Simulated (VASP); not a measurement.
Wanted: the native input for a VASP 6.6.1 run.

* Task: single point
* Functional: PBE
* Potentials or basis: VASP PAW PBE potentials, release 64 (Mg_sv, O)
* Cutoff: 520 eV
* k mesh: 3 × 3 × 3
* Occupations: gaussian, width 0.02 eV
* Spin: no spin polarisation
* Dipole correction: no
* Further INCAR settings: LREAL = Auto; ALGO = Normal; EDIFF = 1e-06; NBANDS = 83

The structure of Mg9O8 (a cell with a defect) lies in POSCAR:

```
Mg9O8
1.0
    0.0000000000      4.0150000000      4.0150000000
    4.0150000000      0.0000000000      4.0150000000
    4.0150000000      4.0150000000      0.0000000000
Mg O
9 8
Direct
    0.0221092473      0.0210769673      0.0204553090
    0.0223727412      0.0214895615      0.4339279470
    0.0220614063      0.4355000067      0.0205522966
    0.0018745865      0.4992363756      0.4988888010
    0.4364660015      0.0211038811      0.0204652508
    0.5002207279      0.0008898775      0.4988654266
    0.5000054266      0.4989885614      0.0012013492
    0.5002121014      0.4992459629      0.4988939864
    0.8760310539      0.8750084987      0.8730333496
    0.2601747475      0.2591652954      0.2589271775
    0.2602111753      0.2593356288      0.7204160265
    0.2601331605      0.7209227506      0.2590015151
    0.2631547849      0.7451628434      0.7457952876
    0.7219564898      0.2591590557      0.2588997937
    0.7461700928      0.2621330525      0.7457870514
    0.7468803595      0.7459121874      0.2605870185
    0.7461061972      0.7451195937      0.7457412135
```

The input as run:

INCAR

```
SYSTEM = Mg9O8
PREC = Accurate
ENCUT = 520
EDIFF = 1E-6
ISMEAR = 0
SIGMA = 0.02
LREAL = Auto
LASPH = .TRUE.
NELM = 120
ALGO = Normal
ISIF = 2
LWAVE = .FALSE.
LCHARG = .FALSE.
GGA = PE
NBANDS = 83
GGA_COMPAT = .FALSE.
```

KPOINTS

```
regular mesh
0
G
  3 3 3
  0 0 0
```

Potentials or basis: VASP PAW PBE potentials, release 64 (Mg_sv, O).

The run is started by

```console
$ cat potpaw_PBE.64/Mg_sv/POTCAR potpaw_PBE.64/O/POTCAR > POTCAR
$ mpirun -np 1 vasp_std > vasp.out
```

It gave:

| Item | Value |
| --- | --- |
| Largest force | 0.039 eV/Å |
| Band gap on the k mesh | zero (bands 69 and 70 overlap by 0.58 eV) |

Caveat: the k points lie up to 0.45 Å⁻¹ apart, too coarse for converged energies and pressures of a metal.

It took 6.4 min on 1 thread of Intel(R) Xeon(R) Platinum 8259CL CPU @ 2.50GHz (Skylake/Cascade Lake) (shared host), peak memory 0.3 GiB.

Checking the settings:

A setting needs another look in the VASP run above. ENCUT = 520 eV leaves little margin over the default cutoff (ENMAX) of the Mg_sv potential. An incomplete basis shows most in the stress, where it acts as a false pressure (Pulay stress), and so also in a relaxed cell. The usual choice for stresses is about 1.3 times the largest ENMAX.

The run was repeated with this line in the INCAR, all else as before:

```
ENCUT = 650
```

|  | first run | second run |
| --- | --- | --- |
| pressure (GPa) | 89.17 | 90.59 |
| largest force on an atom (eV/Å) | 0.039 | 0.033 |

With the change the pressure rises by 1.42 GPa. As far as this setting goes, the second run's values are the better ones. The other settings and the input cell are as before, and weren't tested.

Both runs used VASP 6.6.1, the later one in a build with local bug fixes that don't change this comparison. The second took 286 s on one core of an Intel Xeon 6975P-C, on a shared host.
